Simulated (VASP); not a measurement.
# ZnCd3Se3S (P1) in VASP: relaxation of cell and atoms with PBE

Aim: the relaxation of cell and atoms of ZnCd3Se3S with PBE.

All numbers are computed with VASP 6.6.1; they aren't measurements. Logs are shortened: lines on timing, memory, paths and dates and some standing lists are left out, and cuts for length are marked.

## Step 1: The crystal as given

The typed cell holds 8 atoms: a = 6.068 Å, b = 5.862 Å, c = 6.085 Å, α = 90.02°, β = 90.04°, γ = 90.16°.

The cell was built by a generator and needn't be a form met in nature.

## Step 2: Relaxation of cell and atoms, PBE

INCAR reads:

```
SYSTEM = ZnCd3Se3S
PREC = Normal
ENCUT = 520
EDIFF = 1E-5
ISMEAR = 0
SIGMA = 0.05
LREAL = Auto
LASPH = .TRUE.
NELM = 80
ALGO = Fast
ISIF = 3
LWAVE = .FALSE.
LCHARG = .FALSE.
GGA = PE
IBRION = 2
NSW = 110
EDIFFG = -0.03
ISYM = 0
```

KPOINTS reads:

```
Automatic mesh
0
G
  3 3 3
  0 0 0
```

POSCAR reads:

```
ZnCd3Se3S
1.0
    4.2964162000      2.4756125100      3.4975241600
   -4.1510668600      2.3909752700      3.3787721000
   -0.0006233400     -4.9695236800      3.5112951000
Zn Cd Se S
1 3 3 1
Direct
    0.9899387200      0.9881076700      0.9948951900
    0.5121028300      0.9925849500      0.5115934600
    0.9899921500      0.5024969200      0.5163588700
    0.5001334900      0.5231192700      0.0087096500
    0.2362080800      0.7609697100      0.2423390100
    0.7565490000      0.2463928500      0.2383639000
    0.2270815000      0.2353088700      0.7574016400
    0.7677301400      0.7557321600      0.7587588100
```

Potentials or basis: VASP PAW PBE potentials, release 64 (Zn, Cd, Se, S).

Started as:

```console
$ cat potpaw_PBE.64/Zn/POTCAR potpaw_PBE.64/Cd/POTCAR potpaw_PBE.64/Se/POTCAR potpaw_PBE.64/S/POTCAR > POTCAR
$ mpirun -np 1 vasp_std > vasp.out
```

OUTCAR:

```text
SYSTEM = ZnCd3Se3S
   PREC = Normal
   ENCUT = 520
   EDIFF = 1E-5
   ISMEAR = 0
   LREAL = Auto
   LASPH = .TRUE.
   NELM = 80
   ISIF = 3
   GGA = PE
   IBRION = 2
   NSW = 110
   EDIFFG = -0.03
   ISYM = 0

 ion  position               nearest neighbor table
   1  0.990  0.988  0.995-   8 2.39   7 2.50   5 2.51   6 2.55
   2  0.512  0.993  0.512-   8 2.57   6 2.68   7 2.70   5 2.70
   3  0.990  0.502  0.516-   8 2.49   7 2.59   6 2.67   5 2.70
   4  0.500  0.523  0.009-   5 2.56   8 2.61   6 2.65   7 2.81
   5  0.236  0.761  0.242-   1 2.51   4 2.56   3 2.70   2 2.70
   6  0.757  0.246  0.238-   1 2.55   4 2.65   3 2.67   2 2.68
   7  0.227  0.235  0.757-   1 2.50   3 2.59   2 2.70   4 2.81
   8  0.768  0.756  0.759-   1 2.39   3 2.49   2 2.57   4 2.61

IMPORTANT INFORMATION: All symmetrisations will be switched off!
NOSYMM: (Re-)initialisation of all symmetry stuff for point group C_1.

----------------------------------------------------------------------------------------

                                     Primitive cell

  volume of cell :     216.4443

  direct lattice vectors                    reciprocal lattice vectors
     4.296416200  2.475612510  3.497524160     0.116363943  0.067331490  0.095314679
    -4.151066860  2.390975270  3.378772100    -0.120463508  0.069709241  0.098637860
    -0.000623340 -4.969523680  3.511295100     0.000009410 -0.134145703  0.094939259

  length of vectors
     6.067991819  5.862100282  6.084846693     0.164799832  0.170587991  0.164342730

  position of ions in fractional coordinates (direct lattice)
     0.989938720  0.988107670  0.994895190
     0.512102830  0.992584950  0.511593460
     0.989992150  0.502496920  0.516358870
     0.500133490  0.523119270  0.008709650
     0.236208080  0.760969710  0.242339010
     0.756549000  0.246392850  0.238363900
     0.227081500  0.235308870  0.757401640
     0.767730140  0.755732160  0.758758810

  ion indices of the primitive-cell ions
   primitive index   ion index
                 1           1
                 2           2
                 3           3
                 4           4
                 5           5
                 6           6
                 7           7
                 8           8

----------------------------------------------------------------------------------------

 KPOINTS: Automatic mesh

Automatic generation of k-mesh.
 Grid dimensions read from file:
[... 57 lines left out ...]
   NSW    =    110    number of steps for IOM
   IBRION =      2    ionic relax: 0-MD 1-quasi-New 2-CG
   NFREE  =      1    steps in history (QN), initial steepest desc. (CG)
   ISIF   =      3    stress and relaxation
   ISYM   =      0    0-nonsym 1-usesym 2-fastsym
   POTIM  = 0.5000    time-step for ionic-motion
   TEBEG  =    0.0;   TEEND  =   0.0 temperature during run
   PSTRESS=    0.0 pullay stress
   NELECT =      72.0000    total number of electrons
   NUPDOWN=      -1.0000    fix difference up-down
   EMIN   =  10.00;   EMAX   =-10.00  energy-range for DOS
   EFERMI =   0.00;   METHOD = LEGACY
   ISMEAR =     0;   SIGMA  =   0.05  broadening in eV -4-tet -1-fermi 0-gaus
   EFERMI_NEDOS =   21; number of points for ismear=-14 and -15
   IALGO  =     68    algorithm
   IMIX   =      4    mixing-type and parameters
     AMIX     =   0.40;   BMIX     =  1.00
     AMIX_MAG =   1.60;   BMIX_MAG =  1.00
  volume/ion in A,a.u.               =      27.06       182.58
  Fermi-wavevector in a.u.,A,eV,Ry     =   1.134324  2.143561 17.506481  1.286690
  Thomas-Fermi vector in A             =   2.271027
   LORBIT       =      0    0 simple, 1 ext, 2 COOP (PROOUT), +10 PAW based schemes
   GGA     = PE    functional components
   LHFCALC =     F    Hartree Fock is set to
   AEXX    =    0.0000 exact exchange contribution
   IVDW    =     0    specifies the selected vdW correction
   LEPSILON=     F    determine dielectric tensor
   LRPA    =     F    only Hartree local field effects (RPA)
 conjugate gradient relaxation of ions
 non-spin polarized calculation
 RMM-DIIS sequential band-by-band and
 Gauss-broadening in eV      SIGMA  =   0.05
  energy-cutoff  :      520.00
  volume of cell :      216.44
 maximum number of plane-waves:      5863
   NGX = 23   NGY = 21   NGZ = 23

--------------------------------------- Ionic step        1  -------------------------------------------

 number of electron      71.9999903 magnetization

 Free energy of the ion-electron system (eV)
  ---------------------------------------------------
  ext. energy  EPLUGINS =         0.00000000
  ---------------------------------------------------
  free energy    TOTEN  =       -22.96465066 eV

  energy without entropy =      -22.96465066  energy(sigma->0) =      -22.96465066

------------------------ aborting loop because EDIFF is reached ----------------------------------------

  FORCE on cell =-STRESS in cart. coord.  units (eV):
  Direction    XX          YY          ZZ          XY          YZ          ZX
  --------------------------------------------------------------------------------------
  -------------------------------------------------------------------------------------
  Total        2.1489198      0.4450103     -0.2357872     -0.1078528     -0.1671441     -0.4970171
  in kB       15.9068692      3.2940832     -1.7453588     -0.7983545     -1.2372448     -3.6790511
  external PRESSURE =       5.8185312 kB  Pullay stress =       0.0000000 kB
[... 107 lines left out ...]
  FREE ENERGIE OF THE ION-ELECTRON SYSTEM (eV)
  ---------------------------------------------------
  free  energy   TOTEN  =       -23.0525325976 eV

  energy  without entropy=      -23.0525325976  energy(sigma->0) =      -23.05253260

[... ionic steps 4 to 10 ...]

--------------------------------------- Ionic step       11  -------------------------------------------

 number of electron      71.9999971 magnetization

------------------------ aborting loop because EDIFF is reached ----------------------------------------
[... 79 lines left out ...]
--------------------------------------- Ionic step       13  -------------------------------------------

 number of electron      71.9999977 magnetization

 Free energy of the ion-electron system (eV)
  ---------------------------------------------------
  ext. energy  EPLUGINS =         0.00000000
  ---------------------------------------------------
  free energy    TOTEN  =       -23.08748351 eV

  energy without entropy =      -23.08748351  energy(sigma->0) =      -23.08748351

 E-fermi :   1.0880     XC(G=0):  -8.8313

 val. band max:        0.8235428139   @ k =   0.0000   0.0000   0.0000
 cond. band min:       1.5101616543   @ k =   0.0000   0.0000   0.0000
 fundamental gap:      0.6866188404
 Fermi energy:         1.0880149643

 k-point     1 :       0.0000    0.0000    0.0000
  band No.  band energies     occupation
      1     -11.6200      2.00000
      2     -11.0383      2.00000
      3     -11.0340      2.00000
      4     -11.0140      2.00000
      5      -6.9035      2.00000
      6      -6.9015      2.00000
[... 668 lines left out ...]
  FREE ENERGIE OF THE ION-ELECTRON SYSTEM (eV)
  ---------------------------------------------------
  free  energy   TOTEN  =       -23.0874835091 eV

  energy  without entropy=      -23.0874835091  energy(sigma->0) =      -23.08748351

 reached required accuracy - stopping structural energy minimisation
```

OSZICAR:

```text
N       E                     dE             d eps       ncg     rms          rms(c)
DAV:   1     0.571869373047E+03    0.57187E+03   -0.33574E+04  1204   0.161E+03
DAV:   2     0.297368939139E+02   -0.54213E+03   -0.52717E+03  1274   0.396E+02
DAV:   3    -0.231832553382E+02   -0.52920E+02   -0.52399E+02  1359   0.122E+02
[... 103 lines left out ...]
DAV:   1    -0.230885911556E+02   -0.17040E-02   -0.42605E-01  1225   0.315E+00    0.273E-01
RMM:   2    -0.230878523114E+02    0.73884E-03   -0.53294E-03  1204   0.446E-01    0.129E-01
RMM:   3    -0.230875248807E+02    0.32743E-03   -0.10507E-03  1204   0.173E-01    0.601E-02
RMM:   4    -0.230874841968E+02    0.40684E-04   -0.25791E-04  1212   0.898E-02    0.309E-02
RMM:   5    -0.230874835091E+02    0.68771E-06   -0.46916E-05   901   0.430E-02
  13 F= -.23087484E+02 E0= -.23087484E+02  d E =-.596565E-03
```

CONTCAR:

```text
ZnCd3Se3S
   1.00000000000000
     4.2653920388161204    2.4615415724382941    3.4677147862669435
    -4.2562429304841087    2.4613565589421076    3.4590948471714014
     0.0035219318871028   -4.9231132756934395    3.4630335498251639
  Zn              Cd              Se              S
     1     3     3     1
Direct
     0.9899260207797955    0.9928444020817266    0.9951466927424975
     0.5082499477274433    0.9963469188415489    0.5099081566326292
     0.9935965429354111    0.5017091634914993    0.5094106383311031
     0.4998369006968930    0.5117086765310860    0.0000878182042631
     0.2327261650955317    0.7650563061356213    0.2443995784183597
     0.7576881201275566    0.2392768839922574    0.2376190866324909
     0.2366687431387232    0.2367769478353777    0.7663267306955335
     0.7610434694986407    0.7609931010908781    0.7655218283431279

  0.00000000E+00  0.00000000E+00  0.00000000E+00
  0.00000000E+00  0.00000000E+00  0.00000000E+00
  0.00000000E+00  0.00000000E+00  0.00000000E+00
  0.00000000E+00  0.00000000E+00  0.00000000E+00
  0.00000000E+00  0.00000000E+00  0.00000000E+00
  0.00000000E+00  0.00000000E+00  0.00000000E+00
  0.00000000E+00  0.00000000E+00  0.00000000E+00
  0.00000000E+00  0.00000000E+00  0.00000000E+00
```

Run time: 5.3 min. Hardware: 1 thread of AMD EPYC 9R45 (Zen 5), shared host; peak memory 0.24 GiB.

Results:

```yaml
Free_energy: -23.0875 eV
Relaxed_volume: 27.24 Å³/atom
Relaxed_cell: a = 6.023 Å, b = 6.012 Å, c = 6.019 Å, α = 90.24°, β = 90.15°, γ = 90.16°
Space_group_after_relaxing_to_0.05_Å: R3 (No. 146)
Energy_gained_by_relaxing: 15.4 meV/atom
Ionic_steps: 13
Pressure_after_relaxing: 0.0 GPa
Largest_force_after_relaxing: 0.027 eV/Å
Band_gap_on_the_k_mesh: 0.69 eV, direct
```

Forces on the atoms (eV/Å):
```
Zn  -0.001 -0.011 -0.003
Cd  -0.007 -0.014 -0.003
Cd  -0.018  0.012  0.016
Cd   0.014  0.010  0.005
Se   0.005  0.006 -0.010
Se   0.014 -0.013  0.012
Se   0.002  0.001 -0.018
S   -0.008  0.010  0.001
```

The path:
| step | energy change (eV) | largest force (eV/Å) | pressure (GPa) | volume (Å³) |
| --- | --- | --- | --- | --- |
| 1 | 0.0000 | 0.7279 | 0.58 | 216.44 |
| 2 | -0.0810 | 0.3464 | -0.37 | 219.52 |
| 3 | -0.0879 | 0.2473 | -0.56 | 220.65 |
| 4 | -0.1121 | 0.1150 | -0.01 | 218.05 |
| 5 | -0.1157 | 0.0638 | 0.19 | 216.93 |
| 6 | -0.1158 | 0.0759 | 0.31 | 216.54 |
| 7 | -0.1199 | 0.0726 | 0.04 | 217.82 |
| 8 | -0.1200 | 0.0903 | -0.07 | 218.18 |
| 9 | -0.1217 | 0.0551 | -0.06 | 218.13 |
| 10 | -0.1221 | 0.0387 | -0.05 | 218.10 |
| 11 | -0.1221 | 0.0737 | -0.04 | 218.04 |
| 12 | -0.1222 | 0.0498 | -0.02 | 218.08 |
| 13 | -0.1228 | 0.0274 | 0.00 | 217.94 |

Final structure:
```yaml
crystal:
  lattice:
    - [4.26539, 2.46154, 3.46771]
    - [-4.25624, 2.46136, 3.45909]
    - [0.00352, -4.92311, 3.46303]
  atoms:
    - { symbol: Zn, position: [0.98993, 0.99284, 0.99515] }
    - { symbol: Cd, position: [0.50825, 0.99635, 0.50991] }
    - { symbol: Cd, position: [0.99360, 0.50171, 0.50941] }
    - { symbol: Cd, position: [0.49984, 0.51171, 0.00009] }
    - { symbol: Se, position: [0.23273, 0.76506, 0.24440] }
    - { symbol: Se, position: [0.75769, 0.23928, 0.23762] }
    - { symbol: Se, position: [0.23667, 0.23678, 0.76633] }
    - { symbol: S, position: [0.76104, 0.76099, 0.76552] }
```

A closer look at the VASP input:

The output of the VASP run above holds a warning:

```
You have a (more or less) 'small supercell' and for smaller cells
it is recommended to use the reciprocal-space projection scheme!
The real-space optimization is not efficient for small cells and it
is also less accurate ...
Therefore, set LREAL=.FALSE. in the INCAR file.
```

LREAL = Auto evaluates the projectors on a real-space grid. That approximation is meant to save time in large cells, and LREAL = .FALSE. avoids its error.

The run was repeated with this line in the INCAR, and nothing else changed:

```
LREAL = .FALSE.
```

The warning no longer appears.

|  | first run | second run |
| --- | --- | --- |
| energy per atom, σ → 0 (eV) | -2.8859 | -2.8860 |
| relaxed volume per atom (Å³) | 27.24 | 27.25 |
| relaxed length of the first cell vector (Å) | 6.023 | 6.019 |
| relaxed length of the second cell vector (Å) | 6.012 | 6.019 |
| relaxed length of the third cell vector (Å) | 6.019 | 6.018 |
| gap on the k mesh (eV) | 0.69 | 0.69 |

Here the values hardly move, which could only be known by checking.

Both runs used VASP 6.6.1, the later one in a build with local bug fixes. The second took 8.8 min on one core of an Intel Xeon Platinum 8259CL, on a shared host.
